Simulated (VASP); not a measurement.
# ZnSe (R3m) in VASP: dielectric tensor with r2SCAN

Aim: the dielectric tensor of ZnSe with r2SCAN.

Program: VASP 6.6.1. These are calculated values, not measurements. Logs are shortened: lines on timing, memory, paths and dates and some standing lists are left out, and cuts for length are marked.

**1. The cell of the first run**

Symmetry: R3m, No. 160, trigonal system. Conventional cell: a = 4.166 Å, b = 4.166 Å, c = 9.583 Å, α = 90.00°, β = 90.00°, γ = 120.00°. Within 3.2 Å of Zn (site symmetry 3m) lie 4 Se at 2.46 to 2.52 Å. Within 3.2 Å of Se (site symmetry 3m) lie 4 Zn at 2.46 to 2.52 Å.

**2. Dielectric tensor, r2SCAN (epitaxial 111 strain +4.0%)**

File INCAR:

```
SYSTEM = ZnSe
PREC     = Accurate       ! precision mode
ENCUT    = 520            ! plane-wave cutoff, eV
EDIFF    = 1E-8           ! SCF threshold, eV
ISMEAR   = 0              ! smearing method
SIGMA    = 0.01           ! smearing width, eV
LREAL    = .False.        ! projectors in reciprocal space
LASPH    = .True.         ! aspherical terms in the spheres
NELM     = 60             ! most SCF steps
ALGO     = Normal         ! electronic algorithm
ISIF     = 2              ! what is computed and relaxed
LWAVE    = .False.        ! write WAVECAR
LCHARG   = .False.        ! write CHGCAR
METAGGA  = R2SCAN         ! meta-GGA
LMIXTAU  = .True.       
LCALCEPS = .True.
```

File KPOINTS:

```
Automatic mesh
0
Gamma
  6 6 6
  0 0 0
```

File POSCAR:

```
ZnSe
1.0
   -0.1196111986      2.8261063131      2.8261063131
    2.8261063131     -0.1196111986      2.8261063131
    2.8261063131      2.8261063131     -0.1196111986
Zn Se
1 1
Direct
   -0.0031870369     -0.0031870369     -0.0031870369
    0.2531870369      0.2531870369      0.2531870369
```

Potentials or basis: VASP PAW PBE potentials, release 64 (Zn, Se).

Run with:

```console
$ cat potpaw_PBE.64/Zn/POTCAR potpaw_PBE.64/Se/POTCAR > POTCAR
$ mpirun -np 1 vasp_std > vasp.out
```

OUTCAR:

```text
SYSTEM = ZnSe
   PREC = Accurate
   ENCUT = 520
   EDIFF = 1E-8
   ISMEAR = 0
   LREAL = .False.
   LASPH = .True.
   NELM = 60
   ISIF = 2
   METAGGA = R2SCAN

 ion  position               nearest neighbor table
   1  0.997  0.997  0.997-   2 2.46   2 2.52   2 2.52   2 2.52
   2  0.253  0.253  0.253-   1 2.46   1 2.52   1 2.52   1 2.52

  LATTYP: Found a trigonal (rhomboedric) cell.
 ALAT       =     3.9985072996
 COS(alpha) =     0.4572667779

  Lattice vectors:

 A1 = (  -0.1196111986,   2.8261063131,   2.8261063131)
 A2 = (   2.8261063131,  -0.1196111986,   2.8261063131)
 A3 = (   2.8261063131,   2.8261063131,  -0.1196111986)

Analysis of symmetry for initial positions (statically):
=====================================================================
 Subroutine PRICEL returns:
 Original cell was already a primitive cell.

 Routine SETGRP: Setting up the symmetry group for a
 trigonal (rhombohedral) supercell.

 Subroutine GETGRP returns: Found  6 space group operations
 (whereof  6 operations were pure point group operations)
 out of a pool of 12 trial point group operations.

The static configuration has the point symmetry C_3v.

Analysis of symmetry for dynamics (positions and initial velocities):
=====================================================================
 Subroutine PRICEL returns:
 Original cell was already a primitive cell.

 Routine SETGRP: Setting up the symmetry group for a
 trigonal (rhombohedral) supercell.

 Subroutine GETGRP returns: Found  6 space group operations
 (whereof  6 operations were pure point group operations)
 out of a pool of 12 trial point group operations.

The dynamic configuration has the point symmetry C_3v.

 Subroutine INISYM returns: Found  6 space group operations
 (whereof  6 operations are pure point group operations),
 and found     1 'primitive' translations

----------------------------------------------------------------------------------------

                                     Primitive cell

  volume of cell :      48.0078

  direct lattice vectors                    reciprocal lattice vectors
    -0.119611199  2.826106313  2.826106313    -0.166068310  0.173407555  0.173407555
     2.826106313 -0.119611199  2.826106313     0.173407555 -0.166068310  0.173407555
     2.826106313  2.826106313 -0.119611199     0.173407555  0.173407555 -0.166068310

  length of vectors
     3.998507300  3.998507300  3.998507300     0.296174009  0.296174009  0.296174009

  position of ions in fractional coordinates (direct lattice)
     0.996812963  0.996812963  0.996812963
     0.253187037  0.253187037  0.253187037

  ion indices of the primitive-cell ions
   primitive index   ion index
                 1           1
                 2           2

----------------------------------------------------------------------------------------

 KPOINTS: Automatic mesh

Automatic generation of k-mesh.
 Grid dimensions read from file:
 generate k-points for:    6    6    6

 Generating k-lattice:

  Cartesian coordinates                     Fractional coordinates (reciprocal lattice)
    -0.027678052  0.028901259  0.028901259     0.166666667  0.000000000  0.000000000
     0.028901259 -0.027678052  0.028901259     0.000000000  0.166666667  0.000000000
     0.028901259  0.028901259 -0.027678052     0.000000000  0.000000000  0.166666667

  Length of vectors
     0.049362335  0.049362335  0.049362335

  Shift w.r.t. Gamma in fractional coordinates (k-lattice)
     0.000000000  0.000000000  0.000000000

 Subroutine IBZKPT returns following result:
 ===========================================

 Found     32 irreducible k-points:

 Following reciprocal coordinates:
            Coordinates               Weight
  0.000000  0.000000  0.000000      1.000000
  0.166667 -0.000000 -0.000000      6.000000
  0.333333 -0.000000 -0.000000      6.000000
  0.500000  0.000000 -0.000000      3.000000
  0.166667  0.166667 -0.000000      6.000000
[... 32 lines left out ...]
   ISPIN  =      1    spin polarized calculation?
   LNONCOLLINEAR =      F non collinear calculations
   LSORBIT =      F    spin-orbit coupling
   LASPH  =      T    aspherical Exc in radial PAW
   ENCUT  =  520.0 eV  38.22 Ry    6.18 a.u.   7.43  7.43  7.43*2*pi/ulx,y,z
   NELM   =     60;   NELMIN=  2; NELMDL= -5     # of ELM steps
   EDIFF  = 0.1E-07   stopping-criterion for ELM
   LREAL  =      F    real-space projection
   EDIFFG = 0.1E-06   stopping-criterion for IOM
   NSW    =      0    number of steps for IOM
   IBRION =     -1    ionic relax: 0-MD 1-quasi-New 2-CG
   NFREE  =      0    steps in history (QN), initial steepest desc. (CG)
   ISIF   =      2    stress and relaxation
   ISYM   =      2    0-nonsym 1-usesym 2-fastsym
   POTIM  = 0.5000    time-step for ionic-motion
   TEBEG  =    0.0;   TEEND  =   0.0 temperature during run
   PSTRESS=    0.0 pullay stress
   NELECT =      18.0000    total number of electrons
   NUPDOWN=      -1.0000    fix difference up-down
   EMIN   =  10.00;   EMAX   =-10.00  energy-range for DOS
   EFERMI =   0.00;   METHOD = LEGACY
   ISMEAR =     0;   SIGMA  =   0.01  broadening in eV -4-tet -1-fermi 0-gaus
   EFERMI_NEDOS =   21; number of points for ismear=-14 and -15
   IALGO  =     38    algorithm
   IMIX   =      4    mixing-type and parameters
     AMIX     =   0.40;   BMIX     =  1.00
     AMIX_MAG =   1.60;   BMIX_MAG =  1.00
  volume/ion in A,a.u.               =      24.00       161.99
  Fermi-wavevector in a.u.,A,eV,Ry     =   1.180489  2.230800 18.960445  1.393553
  Thomas-Fermi vector in A             =   2.316780
   LORBIT       =      0    0 simple, 1 ext, 2 COOP (PROOUT), +10 PAW based schemes
   METAGGA = R2SCAN    functional components
   LHFCALC =     F    Hartree Fock is set to
   AEXX    =    0.0000 exact exchange contribution
   IVDW    =     0    specifies the selected vdW correction
   LEPSILON=     F    determine dielectric tensor
   LRPA    =     F    only Hartree local field effects (RPA)
   LRPA       =     F
 non-spin polarized calculation
 Gauss-broadening in eV      SIGMA  =   0.01
  energy-cutoff  :      520.00
  volume of cell :       48.01
 maximum number of plane-waves:      1314
 NGX is ok and might be reduce to    30
   NGX = 15   NGY = 15   NGZ = 15

 number of electron      18.0000006 magnetization

 Free energy of the ion-electron system (eV)
  ---------------------------------------------------
  ext. energy  EPLUGINS =         0.00000000
  ---------------------------------------------------
  free energy    TOTEN  =       -24.85139351 eV

  energy without entropy =      -24.85139351  energy(sigma->0) =      -24.85139351

 E-fermi :   1.1119     XC(G=0):  -9.6629

 val. band max:        1.0304173227   @ k =   0.0000   0.0000   0.0000
 cond. band min:   10000.0000000000   @ k =   0.0000   0.0000   0.0000
 fundamental gap:   9998.9695826773
 Fermi energy:         1.1118559848

 k-point     1 :       0.0000    0.0000    0.0000
  band No.  band energies     occupation
      1     -12.5104      2.00000
      2      -5.6673      2.00000
      3      -5.6666      2.00000
      4      -5.6561      2.00000
      5      -5.3101      2.00000
      6      -5.3101      2.00000
      7       0.7620      2.00000
      8       0.7620      2.00000
      9       1.0304      2.00000
     10   10000.0000      0.00000
     11   10000.0000      0.00000
     12   10000.0000      0.00000
     13   10000.0000      0.00000
[... 354 lines left out ...]
  band No.  band energies     occupation
      1     -11.5305      2.00000
      2      -5.5504      2.00000
      3      -5.4631      2.00000
      4      -5.3868      2.00000
      5      -5.2960      2.00000
      6      -5.0793      2.00000
      7      -3.6101      2.00000
      8      -1.6746      2.00000
      9      -1.4123      2.00000
     10   10000.0000      0.00000
     11   10000.0000      0.00000
     12   10000.0000      0.00000
     13   10000.0000      0.00000

 [... further k-points ...]

------------------------ aborting loop because EDIFF is reached ----------------------------------------

            Ionic dipole moment: p[ion]=(     8.19311     8.19311     8.19311 ) |e| Angst

 Total electronic dipole moment: p[elc]=(     0.13168     0.13168     0.14621 ) |e| Angst

 MACROSCOPIC STATIC DIELECTRIC TENSOR (including local field effects)
 ------------------------------------------------------
           6.358460    -0.117466    -0.117466
          -0.117466     6.358460    -0.117466
          -0.117466    -0.117466     6.358460
 ------------------------------------------------------

 PIEZOELECTRIC TENSOR (including local field effects) (e Angst)
          XX          YY          ZZ          XY          YZ          ZX
  --------------------------------------------------------------------------------
  x    -0.19866     0.15614     0.15614     0.00516    -2.11967     0.00514
  y     0.15614    -0.19866     0.15614     0.00514     0.00516    -2.11967
  z     0.15614     0.15614    -0.19866    -2.11967     0.00514     0.00516

 PIEZOELECTRIC TENSOR (including local field effects) (C/m^2)
          XX          YY          ZZ          XY          YZ          ZX
  --------------------------------------------------------------------------------
  x    -0.06630     0.05211     0.05211     0.00172    -0.70741     0.00172
  y     0.05211    -0.06630     0.05211     0.00172     0.00172    -0.70741
  z     0.05211     0.05211    -0.06630    -0.70741     0.00172     0.00172

 BORN EFFECTIVE CHARGES (including local field effects) (in |e|, cummulative output)
 ---------------------------------------------------------------------------------
 ion    1
    1     2.14044    -0.06637    -0.06637
    2    -0.06637     2.14044    -0.06637
    3    -0.06637    -0.06637     2.14044
 ion    2
    1    -2.14044     0.06637     0.06637
    2     0.06637    -2.14044     0.06637
    3     0.06637     0.06637    -2.14044

  FORCE on cell =-STRESS in cart. coord.  units (eV):
  Direction    XX          YY          ZZ          XY          YZ          ZX
  --------------------------------------------------------------------------------------
  -------------------------------------------------------------------------------------
  Total       -0.9133430     -0.9133430     -0.9133430      0.4710592      0.4710592      0.4710592
  in kB      -30.4812593    -30.4812593    -30.4812593     15.7207947     15.7207947     15.7207947
  external PRESSURE =     -30.4812593 kB  Pullay stress =       0.0000000 kB

 VOLUME and BASIS-vectors are now :
 -----------------------------------------------------------------------------
  energy-cutoff  :      520.00
  volume of cell :       48.01
      direct lattice vectors                 reciprocal lattice vectors
    -0.119611199  2.826106313  2.826106313    -0.166068310  0.173407555  0.173407555
     2.826106313 -0.119611199  2.826106313     0.173407555 -0.166068310  0.173407555
     2.826106313  2.826106313 -0.119611199     0.173407555  0.173407555 -0.166068310

 POSITION                                       TOTAL-FORCE (eV/Angst)
 -----------------------------------------------------------------------------------
      5.51497      5.51497      5.51497        -0.000204     -0.000204     -0.000204
      1.40078      1.40078      1.40078         0.000204      0.000204      0.000204
 -----------------------------------------------------------------------------------
    total drift:                                0.000517      0.000517      0.000516

  FREE ENERGIE OF THE ION-ELECTRON SYSTEM (eV)
  ---------------------------------------------------
  free  energy   TOTEN  =       -24.8513935074 eV

  energy  without entropy=      -24.8513935074  energy(sigma->0) =      -24.85139351
```

Run time: 22 min. Hardware: 1 thread of Intel Xeon 6975P-C (Granite Rapids), shared host; peak memory 0.33 GiB.

Results:

```
Band gap on the k mesh                  : 1.42 eV
Electronic dielectric tensor (diagonal) : 6.36
Born charges (mean of the diagonal)     : Zn +2.14; Se -2.14 e
```

Levels at points of the mesh, in eV from the valence-band top:
```tsv
k point	band 5	band 6	band 7	band 8	band 9	band 10	band 11	band 12	band 13
(0.00, 0.00, 0.00)	-6.34	-6.34	-0.27	-0.27	0.00	1.42	5.93	5.93	6.74
(0.50, 0.00, 0.00)	-6.33	-6.22	-5.16	-1.00	-0.79	2.91	6.70	6.94	8.69
(0.50, 0.50, 0.00)	-6.30	-6.19	-4.72	-2.40	-1.99	3.09	3.88	10.54	11.46
(0.50, 0.50, 0.50)	-6.32	-6.18	-5.02	-1.19	-1.19	2.33	6.37	6.37	8.63
```

Electronic dielectric tensor:
```
 6.36 -0.12 -0.12
-0.12  6.36 -0.12
-0.12 -0.12  6.36
```

Born effective charge tensors (e):
atom 1, Zn
```
 2.14 -0.07 -0.07
-0.07  2.14 -0.07
-0.07 -0.07  2.14
```
atom 2, Se
```
-2.14  0.07  0.07
 0.07 -2.14  0.07
 0.07  0.07 -2.14
```

Dipole moments of the cell (e·Å, modulo the quantum; the electronic one includes what the last applied field induces): ionic 8.193, 8.193, 8.193; electronic 0.132, 0.132, 0.146

Caveat: the cell differs from its parent crystal (epitaxial 111 strain +4.0%); the PAW data sets were made with another functional, which shifts forces and pressure a little.

Where the log of VASP gives a gap of about 10000 eV, its empty bands hold a placeholder energy. The results here don't use that gap.

A second look at the settings:

There is a warning in the output of the VASP run above:

```
One or more components of EFIELD_PEAD are too large for comfort. In
all probability, you are too near to the onset of Zener tunneling.
Possible SOLUTIONS:
) Choose a smaller electric field.
) Use a less dense grid of k-points.
```

The finite field is too strong for this gap and k mesh. Near the onset of Zener tunnelling the polarised state is no longer stable, and the response needn't be linear. A weaker field also needs a tight EDIFF, as the signal shrinks with it.

The run was repeated with this line in the INCAR, and nothing else changed:

```
EFIELD_PEAD = 0.002 0.002 0.002
```

The warning no longer appears.

|  | first run | second run |
| --- | --- | --- |
| electronic dielectric constant, mean of the diagonal | 6.36 | 6.36 |
| largest Born charge in size, mean of the diagonal (e) | 2.14 | 2.15 |

Here the values hardly move, which could only be known by checking.

Both runs used VASP 6.6.1, the later one in a build with local bug fixes. The second took 9.4 min on one core of an Intel Xeon 6975P-C, on a shared host.
